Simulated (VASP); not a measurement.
Set up this calculation in VASP 6.6.1, as the native input.

- Task: relaxation of cell and atoms
- Functional: PBE
- Potentials or basis: VASP PAW PBE potentials, recommended
- Cutoff: 250 eV
- k mesh: 18 × 18 × 10
- Occupations: gaussian, width 0.1 eV
- Spin: no spin polarisation
- Potential folders: Ti Ti_sv

The structure of Ti lies in POSCAR:

```
Ti                                      
1.0
    2.9108792920      0.0000000000     -0.0000000000
   -1.4554396460      2.5208954131     -0.0000000000
   -0.0000000000     -0.0000000000      4.6228240336
  Ti            
     2
Direct
     0.3333333300000021    0.6666666699999979    0.2500000000000000
     0.6666666699999979    0.3333333300000021    0.7500000000000000
```

One way to write it, as run:

INCAR

```
PREC = Accurate
ENCUT = 250
EDIFF = 1E-7
ISMEAR = 0
SIGMA = 0.1
LREAL = False
LASPH = True
NELM = 100
ALGO = Fast
ISIF = 3
LWAVE = False
LCHARG = False
GGA = PE
IBRION = 2
NSW = 80
EDIFFG = -0.002
```

KPOINTS

```
regular mesh
0
Gamma
  18 18 10
```

Potentials or basis: VASP PAW PBE potentials, recommended.

The run is started by

```console
$ cat potpaw_PBE.64/Ti_sv/POTCAR > POTCAR
$ mpirun -np 1 vasp_std > vasp.out
```

It gave:

```
Relaxed volume             : 16.83 Å³/atom
Relaxed cell               : a = 2.903 Å, b = 2.903 Å, c = 4.612 Å, α = 90.00°, β = 90.00°, γ = 120.00°
Space group after relaxing : P6_3/mmc (No. 194)
Energy gained by relaxing  : 0.5 meV/atom
Ionic steps                : 8
Pressure after relaxing    : 0.0 GPa
```

Wall time 2.7 min on 1 thread of Intel(R) Xeon(R) 6975P-C (Granite Rapids) (shared host), peak memory 0.16 GiB.

A second look at the settings:

There is a fault in the input of the VASP run above. ENCUT = 250 eV lies below the default cutoff (ENMAX) of the Ti_sv potential. An incomplete basis shows most in the stress, where it acts as a false pressure (Pulay stress), and so also in a relaxed cell. The usual choice for stresses is about 1.3 times the largest ENMAX.

So the calculation was run again with this line in the INCAR, and nothing else changed:

```
ENCUT = 360
```

|  | first run | second run |
| --- | --- | --- |
| relaxed volume per atom (Å³) | 16.83 | 17.23 |
| relaxed length of the first cell vector (Å) | 2.903 | 2.929 |
| relaxed length of the third cell vector (Å) | 4.612 | 4.637 |

With the change the relaxed volume per atom grows by 0.40 Å³ (2.4 %). As far as this setting goes, the second run's values are the better ones. The other settings and the input cell are as before, and weren't tested.

Both runs used VASP 6.6.1, the later one in a build with local bug fixes that don't change this comparison. The second took 7.4 min on one core of an Intel Xeon Platinum 8375C, on a shared host.
